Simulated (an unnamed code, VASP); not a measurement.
Two plane-wave programs on MgCdO

```
Mg Cd O
1.0
     3.61227    0.00000    0.00000
     0.00000    3.61227    0.00000
     0.00000    0.00000    6.21137
Mg Cd O
2 2 2
Cartesian
  0.0000 1.8061 3.8993
  1.8061 0.0000 2.3121
  0.0000 1.8061 1.0365
  1.8061 0.0000 5.1749
  0.0000 0.0000 0.0000
  1.8061 1.8061 0.0000
```

Change from the starting cell: species swapped into the DyClO type (P4/nmm, No. 129).

Alike in both runs: task single point; functional PBE; k mesh 6 × 6 × 4; occupations gaussian, width 0.1 eV; no spin polarisation.

```csv
,VASP,unnamed code
version,VASP 6.6.1,unnamed code
potentials or method,"VASP PAW PBE potentials, release 64 (Mg_sv, Cd_sv_GW, O), cutoff 600 eV","scalar-relativistic, plane waves, PAW"
valence electrons in the cell,72,72
```

```tsv
	VASP	unnamed code	unnamed code less VASP
gap on the k mesh at the Fermi level (eV)	none	none	-
rms of the force components (eV/Å)	1.097	1.087	-0.0100
```

Atom by atom the forces differ by 0.010 eV/Å (rms over components). A gap of «none» marks a metal or a gap that the smearing closes.

Noted on VASP's run: the cutoff is short for stress, so the pressure is rough.

A second look at the settings:

There is a fault in the input of the VASP run above. ENCUT = 600 eV leaves little margin over the default cutoff (ENMAX) of the Mg_sv potential. An incomplete basis shows most in the stress, where it acts as a false pressure (Pulay stress), and so also in a relaxed cell. The usual choice for stresses is about 1.3 times the largest ENMAX.

The run was repeated with this line in the INCAR, all else as before:

```
ENCUT = 650
```

|  | first run | second run |
| --- | --- | --- |
| pressure (GPa) | 32.38 | 32.54 |
| largest force on an atom (eV/Å) | 3.256 | 3.253 |

Here the values hardly move, which could only be known by checking.

Both runs used VASP 6.6.1, the later one in a build with local bug fixes that don't change this comparison.

The programs were launched with these commands:

- VASP: `mpirun -np 1 vasp_std > vasp.out`
- unnamed code: `dft run input.yaml --threads 1 --pin off --max-ram 2560MiB --backend cpu --events-out ev --progress --plain --runs-dir out`
